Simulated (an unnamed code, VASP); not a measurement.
**Cross-check of Pd2Au (Pd-Au-Pd stack, (100) layers) between VASP and the unnamed code**

Wanted: the spread between two codes on one cell, functional and k mesh. Of the first pair: The structure shown is the start of the unnamed-code relaxation below; VASP solves that cell, so the two are compared at the walk's first step.

Calculated with the unnamed code; plane waves, with VASP 6.6.1 beside it; PBE.

## 1. Starting point

The cell holds 3 atoms: 2 Pd and 1 Au. Its edges and angles: a = 2.885 Å, b = 2.885 Å, c = 31.960 Å, α = 90.0°, β = 90.0°, γ = 90.0°. It derives from Pd2Au. Vacuum lies along c. The height across the vacuum is the one that the program set for its solve, not the one typed.

## 2. The unnamed code: relaxation, PBE

The unnamed code runs on its default PAW (the set named soft_2) files.

The two programs are compared at the cell with which this relaxation starts, whose forces are those of its first step.

Input file input.yaml:

```yaml
crystal:
  lattice:
    - [2.885, 0.0, 0.0]
    - [0.0, 2.885, 0.0]
    - [0.0, 0.0, 15.08]
  atoms:
    - { symbol: Pd, position: [0.0, 0.0, 0.36472149] }
    - { symbol: Au, position: [0.5, 0.5, 0.5] }
    - { symbol: Pd, position: [0.0, 0.0, 0.63527851] }
  periodic: [true, true, false]
kpoints:
  mp_grid: { grid: [10, 10, 1] }
hamiltonian:
  xc: pbe
scf:
  occupations: { method: gaussian, width: 0.1 }
output:
  forces: true
  stress: true
  eigenvalues: true
  write_density: true
  write_potential: true
  elf: true
  volumetric_format: npy
relax:
  adjacent_minimum: "off"
  f_tol: 0.005
  max_steps: 80
  cell: { stress_2d_tol: 0.02 }
```

The run is started by

```sh
> dft run input.yaml --threads 4 --pin off --max-ram 16384MiB --backend cpu --events-out ev --progress --plain --runs-dir out
```

Numbers of over 12 decimals in the logs are rounded to 6 here.

The program printed:

```text
Warning: crystal.periodic: the lattice vector that does not repeat stood 0.000° off the slab's normal, 15.080 Å along it as the deck builds it. The run solves the slab on a vector along the normal, 31.960 Å long, with every atom where it was (on the deck's vector they left 11.00 Å outside them, and the widest stretch free of ions among them is 2.04 Å). A fractional position that the run reports is one of the run's ce [...]
crystal.periodic: the lattice vector that does not repeat stood 0.000° off the slab's normal, 15.080 Å along it as the deck builds it. The run solves the slab on a vector along the normal, 31.960 Å long, with every atom where it was (on the deck's vector they left 11.00 Å outside them, and the widest stretch free of ions among them is 2.04 Å). A fractional position that the run reports is one of the run's cell, which [...]
Engine: dft, aarch64-unknown-linux-gnu
Pseudopotentials: kind: paw
Pseudopotential: Pd, paw, valence charge 18, recommended cutoff 420 eV (normal), Pd.paw
Pseudopotential: Au, paw, valence charge 19, recommended cutoff 420 eV (normal), Au.paw
Functional definition: PBE
  parameter kappa = 0.804
  parameter beta = 0.066725
  exchange = pbe_x(kappa = kappa, mu = beta*pi^2/3)
  correlation = pbe_c(beta = beta)
Crystal: 3 atoms, lattice volume = 266.010 Å³
Basis set: ecut = 420 eV, 5175 PW (Γ), exchange–correlation on 40×40×432 points (8 copies of the dense FFT grid, shifted against one another)
Bands: 33, of which v1, the nominal top of the filled ones, is band 28 counted from 1 (27 counted from 0)
Symmetry: 16 space group operations
Space group: P4/mmm (ITA 123), of the structure as read, at distance tolerance 6.4e-5 Å
k-points: 21 of 100
Non-local potential: Pd, projectors of the file, l = 0: 2, l = 1: 2, l = 2: 2, l = 3: 1
Non-local potential: Au, projectors of the file, l = 0: 3, l = 1: 2, l = 2: 2, l = 3: 1
PAW form: soft (Blöchl's): semilocal exchange-correlation on the pseudo side does not see the compensation charge
PAW one-centre angular grid: Pd, 590 points (default); XC on 64 Gauss nodes
PAW one-centre angular grid: Au, 590 points (default); XC on 64 Gauss nodes
Initial density: superposition of atomic densities (neutral atoms: chi_scale 0, normalization atom), corrected by the library's trained network
Initial wavefunctions: pseudopotential atomic-orbital guess
Functional: x = pbe(κ = 0.804, μ = 0.219515), c = pbe(β = 0.066725)
SCF iter   1: F=—  HF=-27093.491165 eV  |F-HF|=—  |Δ(HF+E_count)|=         —  Δρ=4.98e-3  dr2=4.23e-2  ethr=1.77e-3  ⟨swp⟩=14.2  Hψ=5180  notcnv=0
preconditioner: auto → LDOS  [metal: Δε(μ)=0.049 eV  Ē_g=6.628 eV  σ=0.100 eV  W_gap=0.27  n_scr=20 (ndim 8)  ℏωp=12.7 eV  f_vac=0.756  D(μ)=4.12/eV (n_scr^D=16)  β→1.0]
SCF iter   2: F=—  HF=-27093.494826 eV  |F-HF|=—  |Δ(HF+E_count)|=   3.66e-3  Δρ=3.29e-3  dr2=3.01e-2  ethr=7.69e-5  ⟨swp⟩=3.0  Hψ=1850  notcnv=0  defer=18
[...]
Crystal: 3 atoms, lattice volume = 238.656 Å³
Basis set: ecut = 420 eV, 4743 PW (Γ), exchange–correlation on 40×40×432 points (8 copies of the dense FFT grid, shifted against one another)
iter 1 solved again at ethr=2.35e-6 eV; its pass at ethr=3.10e-3 eV (dr2=1.29e-3 eV) is discarded
SCF iter   1: F=—  HF=-27093.674892 eV  |F-HF|=—  |Δ(HF+E_count)|=         —  Δρ=8.10e-4  dr2=1.19e-3  ethr=2.35e-6  ⟨swp⟩=4.3  Hψ=4304  notcnv=0
preconditioner: auto → LDOS  [metal: Δε(μ)=0.049 eV  Ē_g=7.200 eV  σ=0.100 eV  W_gap=0.27  n_scr=20 (ndim 8)  ℏωp=13.4 eV  f_vac=0.750  D(μ)=2.57/eV (n_scr^D=14)  β→1.0]
SCF iter   2: F=—  HF=-27093.675327 eV  |F-HF|=—  |Δ(HF+E_count)|=   4.34e-4  Δρ=6.96e-4  dr2=3.73e-3  ethr=2.16e-6  ⟨swp⟩=3.0  Hψ=1522  notcnv=0  recentre
SCF iter   3: F=—  HF=-27093.674602 eV  |F-HF|=—  |Δ(HF+E_count)|=   7.24e-4  Δρ=2.26e-4  dr2=8.07e-5  ethr=2.16e-6  ⟨swp⟩=3.2  Hψ=1493  notcnv=0
SCF iter   4: F=—  HF=-27093.674597 eV  |F-HF|=—  |Δ(HF+E_count)|=   5.27e-6  Δρ=3.69e-5  dr2=3.34e-6  ethr=1.47e-7  ⟨swp⟩=3.3  Hψ=1452  notcnv=0
SCF iter   5: F=—  HF=-27093.674597 eV  |F-HF|=—  |Δ(HF+E_count)|=   2.67e-7  Δρ=1.04e-5  dr2=2.00e-7  ethr=6.07e-9  ⟨swp⟩=3.8  Hψ=1590  notcnv=0
SCF iter   6: F=-27093.674597 eV  HF=-27093.674597 eV  |F-HF|=2.25e-8  |Δ(HF+E_count)|=   7.45e-8  Δρ=2.88e-6  dr2=1.45e-8  ethr=1.64e-10  ⟨swp⟩=21.0  Hψ=7823  notcnv=0
SCF 5 converged in 6 iterations: F = -27093.674597 eV  dr2 = 1.45e-8
relax step   5: F+E_penalty+E_count = -27093.67459696 eV  Δ(F+E_penalty+E_count) = -8.444e-4 eV  max|allowed force component| = 2.709e-3 eV/Å  Δτ_max = 0.0127 Å  P = -0.023 N/m  Ω = 238.656 Å³  energy of the carried Pulay correction = +2.066e-3 eV  fix = [c, alpha, beta]  reactions: c +0.000 N/m  (6 SCF iters, dr2 threshold 9.04e-8 eV, accepted)
[...]
relax step   6: F+E_penalty+E_count = -27093.67461239 eV  Δ(F+E_penalty+E_count) = -1.543e-5 eV  max|allowed force component| = 4.281e-5 eV/Å  Δτ_max = 0.0013 Å  P = -0.002 N/m  Ω = 238.541 Å³  energy of the carried Pulay correction = +2.075e-3 eV  fix = [c, alpha, beta]  reactions: c +0.000 N/m  (6 SCF iters, dr2 threshold 6.47e-10 eV, accepted)
[...]
relax step   7: F+E_penalty+E_count = -27093.67181854 eV  Δ(F+E_penalty+E_count) = +2.794e-3 eV  max|allowed force component| = 3.423e-4 eV/Å  Δτ_max = 0.0000 Å  P = +0.017 N/m  Ω = 238.541 Å³  fix = [c, alpha, beta]  reactions: c +0.000 N/m  stress off target by 1.72e-2 N/m on what of the cell is left free  SCF on the basis re-selected at this cell (its energy is not comparable with the rows above)  (8 SCF iters)
basis re-selected at this cell: Δ(F+E_penalty+E_count) = +2.794e-3 eV, ΔP = +0.020 N/m vs the last step (what re-selecting the basis moved, of the pressure what is left beyond the Pulay correction that the steps carried, after the strain that the cell walked since its last selection, with what the two solves' SCF thresholds leave and, on support functions, any second-order correction that the steps lacked; it is no m [...]
SCF converged after 8 iterations
Free energy (F): -27093.671819 eV
Harris-Foulkes:  -27093.671819 eV  (|F-HF|=3.64e-12)
Internal energy: -27093.658969 eV  (E = F + TS)
E sigma→0 (E₀):  -27093.665394 eV
Entropy (-TS):   -0.012849 eV (-4.283 meV/atom)
Fermi energy:    -5.151202 eV
--- Per-component energies (eV) ---
  E_band       = -1833.657900
  E_kinetic    = 1633.071928
  E_local      = -223906.019491  (includes V_loc(G=0)·N_el)
  E_nonlocal   = 511.216793
  E_hartree    = 110823.383713
  E_xc         = -563.067169
  E_vxc        = -695.194778  (∫ρ·V_xc dr)
  E_paw        = -17209.231133  (= ΣΔE_a)
  E_vpaw       = -1023.501502  (= ΣTr[D̂ρ^β])
  E_aug_tail   = 0.001862  (compensation charges beyond the density's cutoff)
  E_ewald      = 101616.984528
  E_smearing   = -0.012849  (= −TS)
  E_closure    = 0.000000  (closes the sum)
  Σ components = -27093.671819   (vs F -27093.671819, Δ=0.00e0)
--- Forces (eV/Å), atoms counted from 1 ---
  atom   1  Pd     0.00000000     0.00000000    -0.00034235
  atom   2  Au    -0.00000000    -0.00000000     0.00000000
  atom   3  Pd     0.00000000     0.00000000     0.00034235
  max |Σ_I F_I| component: 7.78e-27 eV/Å
--- 2D stress c σ (N/m, compression-positive) ---
        0.017198      -0.000000       0.000000
       -0.000000       0.017198       0.000000
        0.000000       0.000000       0.000000
  P = ½ c Tr σ = 0.0172 N/m
--- Band table (eV; the first three rows and the last of 21) ---
  k-point 0: bands = [... 24 lower, -5.8017, -5.3050, -5.3050, -5.1598, -5.1111, -5.0493, -3.3443, -0.1279, ... 1 higher]
  k-point 1: bands = [... 24 lower, -5.7314, -5.7052, -5.3966, -5.2434, -5.1903, -4.5845, -2.6905, 0.0646, ... 1 higher]
  k-point 2: bands = [... 24 lower, -5.8625, -5.6715, -5.6213, -5.5053, -5.2678, -3.7827, -1.4368, 0.6369, ... 1 higher]
  k-point 20: bands = [... 24 lower, -5.3984, -4.2344, -4.2341, -0.6801, -0.6801, 2.4625, 2.7288, 2.7288, ... 1 higher]
--- Relaxed structure (6 steps of the walk, 6 accepted, 1 SCFs on fresh bases) ---
  F+E_penalty+E_count = -27093.67181854 eV   max|allowed force component| = 3.423e-4 eV/Å   (the final SCF, on the basis selected at the relaxed cell)
  cell:  # Å, volume = 238.5408 Å³
    - [2.731983, 0, 0.0]
    - [0, 2.731983, 0.0]
    - [0.0, 0.0, 31.9599997232]
  atoms:
    - { symbol: Pd, position: [0, 0, 0.169243] }
    - { symbol: Au, position: [0.5, 0.5, 0.235920] }
    - { symbol: Pd, position: [0, 0, 0.302597] }
```

Run time: 27 s. Hardware: 4 threads of Arm Neoverse V1, shared host; peak memory 0.64 GiB.

## 3. VASP: single point, PBE, start cell, pair 1

The same cell, functional, mesh and smearing now go to VASP, with its own data sets.

Lines of VASP's logs that name or quote its potential files are left out.

Input file INCAR:

```
SYSTEM = Pd2Au
PREC = Accurate
ENCUT = 400
EDIFF = 1E-06
NELM = 120
ISMEAR = 0
SIGMA = 0.1
LREAL = .FALSE.
ALGO = Normal
GGA = PE
NBANDS = 21
LASPH = .TRUE.
LORBIT = 11
LWAVE = .FALSE.
LCHARG = .FALSE.
ISIF = 2
LDIPOL = .TRUE.
IDIPOL = 3
DIPOL = 0.5 0.5 0.236
LVHAR = .TRUE.
GGA_COMPAT = .FALSE.
NELMDL = -8
KPAR = 2
```

Input file POSCAR:

```
Pd2Au
1.0
    2.8850000000      0.0000000000      0.0000000000
    0.0000000000      2.8850000000      0.0000000000
    0.0000000000      0.0000000000     31.9600000000
Pd Au
2 1
Direct
    0.0000000000      0.0000000000      0.1720901126
    0.0000000000      0.0000000000      0.2997496871
    0.5000000000      0.5000000000      0.2359198999
```

Input file KPOINTS:

```
Automatic mesh
0
Gamma
10 10 1
0 0 0
```

The projector-augmented-wave data sets are Pd and Au (PBE family, release 64).

The run is started by

```sh
> mpirun -np 2 vasp_std
```

The program printed:

```text
[banner, memory and clock lines left out]
running    2 mpi-ranks, on    1 nodes
 distrk:  each k-point on    1 cores,    2 groups
 distr:  one band on    1 cores,    1 groups

 POSCAR found type information on POSCAR PdAu
 POSCAR found :  2 types and       3 ions
 LDA part: xc-table for (Slater+PW92), standard interpolation
 POSCAR, INCAR and KPOINTS ok, starting setup
 FFT: planning ... GRIDC
 FFT: planning ... GRID_SOFT
 FFT: planning ... GRID
 WAVECAR not read
 entering main loop
       N       E                     dE             d eps       ncg     rms          rms(c)
DAV:   1     0.189635543837E+03    0.18964E+03   -0.98034E+03   887   0.901E+02
DAV:   2    -0.114777010615E+01   -0.19078E+03   -0.17765E+03  1301   0.201E+02
DAV:   3    -0.127183981185E+02   -0.11571E+02   -0.10705E+02  1048   0.537E+01
DAV:   4    -0.129743869550E+02   -0.25599E+00   -0.24949E+00  1017   0.835E+00
DAV:   5    -0.129809341883E+02   -0.65472E-02   -0.65443E-02  1137   0.134E+00
DAV:   6    -0.129811611854E+02   -0.22700E-03   -0.22699E-03  1209   0.239E-01
DAV:   7    -0.129811700200E+02   -0.88347E-05   -0.88341E-05  1100   0.408E-02
DAV:   8    -0.129811705092E+02   -0.48917E-06   -0.48919E-06   896   0.894E-03    0.947E+00
DAV:   9    -0.125384977527E+02    0.44267E+00   -0.82015E+00   897   0.301E+01    0.105E+01
DAV:  10    -0.122024020051E+02    0.33610E+00   -0.76742E-01   912   0.981E+00    0.611E+00
DAV:  11    -0.121271316414E+02    0.75270E-01   -0.26606E-01   918   0.459E+00    0.160E+00
DAV:  12    -0.121219072717E+02    0.52244E-02   -0.17252E-02  1036   0.119E+00    0.481E-01
DAV:  13    -0.121209182807E+02    0.98899E-03   -0.22583E-03   977   0.437E-01    0.155E-01
DAV:  14    -0.121206090554E+02    0.30923E-03   -0.14036E-03   977   0.441E-01    0.491E-02
[...]
DAV:  19    -0.121207822917E+02   -0.91074E-04   -0.48652E-06   783   0.973E-03    0.398E-03
DAV:  20    -0.121208462256E+02   -0.63934E-04   -0.26763E-06   708   0.442E-03    0.192E-03
DAV:  21    -0.121208618561E+02   -0.15631E-04   -0.58572E-07   653   0.474E-03    0.642E-04
DAV:  22    -0.121208766699E+02   -0.14814E-04   -0.78021E-07   639   0.220E-03    0.396E-04
DAV:  23    -0.121208811189E+02   -0.44489E-05   -0.13712E-07   589   0.112E-03    0.399E-04
DAV:  24    -0.121208846686E+02   -0.35498E-05   -0.15429E-07   610   0.113E-03    0.174E-04
DAV:  25    -0.121208862342E+02   -0.15656E-05   -0.40718E-08   646   0.676E-04    0.872E-05
DAV:  26    -0.121208868368E+02   -0.60260E-06   -0.14725E-08   636   0.380E-04
   1 F= -.12120887E+02 E0= -.12109480E+02  d E =-.228127E-01
```

From OUTCAR (step 3):

```text
ion  position               nearest neighbor table
   1  0.000  0.000  0.172-   3 2.88   3 2.88   3 2.88   3 2.88
   2  0.000  0.000  0.300-   3 2.88   3 2.88   3 2.88   3 2.88
   3  0.500  0.500  0.236-   2 2.88   2 2.88   2 2.88   2 2.88   1 2.88   1 2.88   1 2.88   1 2.88

  LATTYP: Found a simple tetragonal cell.
 ALAT       =     2.8850000000
 C/A-ratio  =    11.0779896014

 Subroutine GETGRP returns: Found 16 space group operations
 (whereof  8 operations were pure point group operations)

The static configuration has the point symmetry C_4v.
 The point group associated with its full space group is D_4h.

 Found     21 irreducible k-points:

   k-points           NKPTS =     21   k-points in BZ     NKDIM =     21   number of bands    NBANDS=     21

   dimension x,y,z NGX =    20 NGY =   20 NGZ =  210
   dimension x,y,z NGXF=    40 NGYF=   40 NGZF=  420

   ENCUT  =  400.0 eV  29.40 Ry    5.42 a.u.   4.70  4.70 52.12*2*pi/ulx,y,z

   NELECT =      31.0000    total number of electrons

 k-points in reciprocal lattice and weights: Automatic mesh
   0.00000000  0.00000000  0.00000000       0.010
   0.10000000  0.00000000  0.00000000       0.040
   0.20000000  0.00000000  0.00000000       0.040
   0.30000000  0.00000000  0.00000000       0.040
   0.40000000  0.00000000  0.00000000       0.040
   0.50000000  0.00000000  0.00000000       0.020
   0.10000000  0.10000000  0.00000000       0.040
   0.20000000  0.10000000  0.00000000       0.080
   0.30000000  0.10000000  0.00000000       0.080
[...]
0.50000000  0.40000000  0.00000000       0.040
   0.50000000  0.50000000  0.00000000       0.010

 dipolmoment           0.000000      0.000000      0.000000 electrons x Angstroem

 average (electrostatic) potential at core
       1 -81.9273       2 -81.9273       3 -75.5315

 E-fermi :  -2.6002

 k-point     1 :       0.0000    0.0000    0.0000
  band No.  band energies     occupation
    ...
     13      -3.2620      2.00000
     14      -2.7536      1.96987
     15      -2.7177      1.90320
     16      -2.7177      1.90320
     17      -2.6656      1.64466
     18      -2.1232      0.00000
     19      -0.1710      0.00000
     20       2.3781      0.00000
     21       2.5548      0.00000

 k-point     2 :       0.1000    0.0000    0.0000
  band No.  band energies     occupation
    ...
     13      -3.1945      2.00000
     14      -2.9914      2.00000
     15      -2.9050      1.99998
     16      -2.7626      1.97833
     17      -2.6539      1.55233
     18      -1.7572      0.00000
     19       0.3198      0.00000
     20       2.5555      0.00000
     21       2.7485      0.00000

 k-point     3 :       0.2000    0.0000    0.0000
  band No.  band energies     occupation
    ...
     13      -3.1560      2.00000
     14      -3.1004      2.00000
     15      -3.0764      2.00000
     16      -2.9168      1.99999
     17      -2.6760      1.71613
     18      -1.0083      0.00000
     19       1.3613      0.00000
     20       3.0852      0.00000
     21       3.3248      0.00000

  Total       -3.6582589     -3.6582589     -1.4327420      0.0000000      0.0000000      0.0000000
  in kB      -22.0336587    -22.0336587     -8.6293915      0.0000000      0.0000000      0.0000000
  external PRESSURE =     -17.5655696 kB  Pullay stress =       0.0000000 kB

  energy-cutoff  :      400.00
  volume of cell :      266.01
      direct lattice vectors                 reciprocal lattice vectors
     2.885000000  0.000000000  0.000000000     0.346620451  0.000000000  0.000000000
     0.000000000  2.885000000  0.000000000     0.000000000  0.346620451  0.000000000
     0.000000000  0.000000000 31.960000000     0.000000000  0.000000000  0.031289111

 POSITION                                       TOTAL-FORCE (eV/Angst)
 -----------------------------------------------------------------------------------
      0.00000      0.00000      5.50000         0.000000      0.000000      0.322352
      0.00000      0.00000      9.58000        -0.000000     -0.000000     -0.322352
      1.44250      1.44250      7.54000         0.000000      0.000000     -0.000000
 -----------------------------------------------------------------------------------
    total drift:                                0.000000      0.000000     -0.000029

  FREE ENERGIE OF THE ION-ELECTRON SYSTEM (eV)
  ---------------------------------------------------
  free  energy   TOTEN  =       -12.1208868368 eV

  energy  without entropy=      -12.0980741346  energy(sigma->0) =      -12.10948049

 vacuum level on the upper side and lower side of the slab         2.519         2.519

 total charge
# of ion       s       p       d       tot
------------------------------------------
    1        0.364   0.222   8.566   9.153
    2        0.364   0.222   8.566   9.153
    3        0.542   0.332   8.717   9.590
--------------------------------------------------
tot          1.270   0.776  25.849  27.895

[... 3 further parts left out ...]
```

This run has no spin polarisation. Its electron count is odd, so without a moment it is a metal by construction.

## 4. Comparison

Known differences besides the potentials themselves: the unnamed code cuts the interaction across the vacuum, VASP repeats the sheet with a dipole correction (LDIPOL); the data sets hold 55 valence electrons in the unnamed code (on its default PAW (the set named soft_2) files) and 31 in VASP; the cutoff is 420 eV in the unnamed code and 400 eV in VASP. Total energies have different zeros and are not compared.

Forces (eV/Å; atoms numbered as in POSCAR):

```csv
atom,"unnamed code x, y, z","VASP x, y, z"
Pd1,"0.000, 0.000, 0.316","0.000, 0.000, 0.322"
Pd2,"0.000, 0.000, -0.316","0.000, 0.000, -0.322"
Au3,"0.000, 0.000, 0.000","0.000, 0.000, 0.000"
```

The forces differ by 2.9 meV/Å r.m.s., which is 1.9 % of the r.m.s. force of 0.152 eV/Å (both taken over all components). Where the cell holds vacuum, a pressure given here is an average over it and none of the material.

## 5. The unnamed code: relaxation, PBE

This run makes the geometry at which the two programs are then compared.

The structure compared here is the end of the unnamed-code relaxation.

This is the run of step 2 again, met here at its other cell.

[end of part 1 of 2]

[Lines on the potential files, build, host, timing and source positions are cut from VASP's logs without a mark.]

[Logs are printed without paths, hosts, clocks, repeated set-up lines and the standing remarks that a program may print on its own settings, such as how far it seeks lower states.]

[Hosts, paths, dates, database ids (printed as entryN), source tags and the programs' standing remarks are cut or masked in the printed files.]
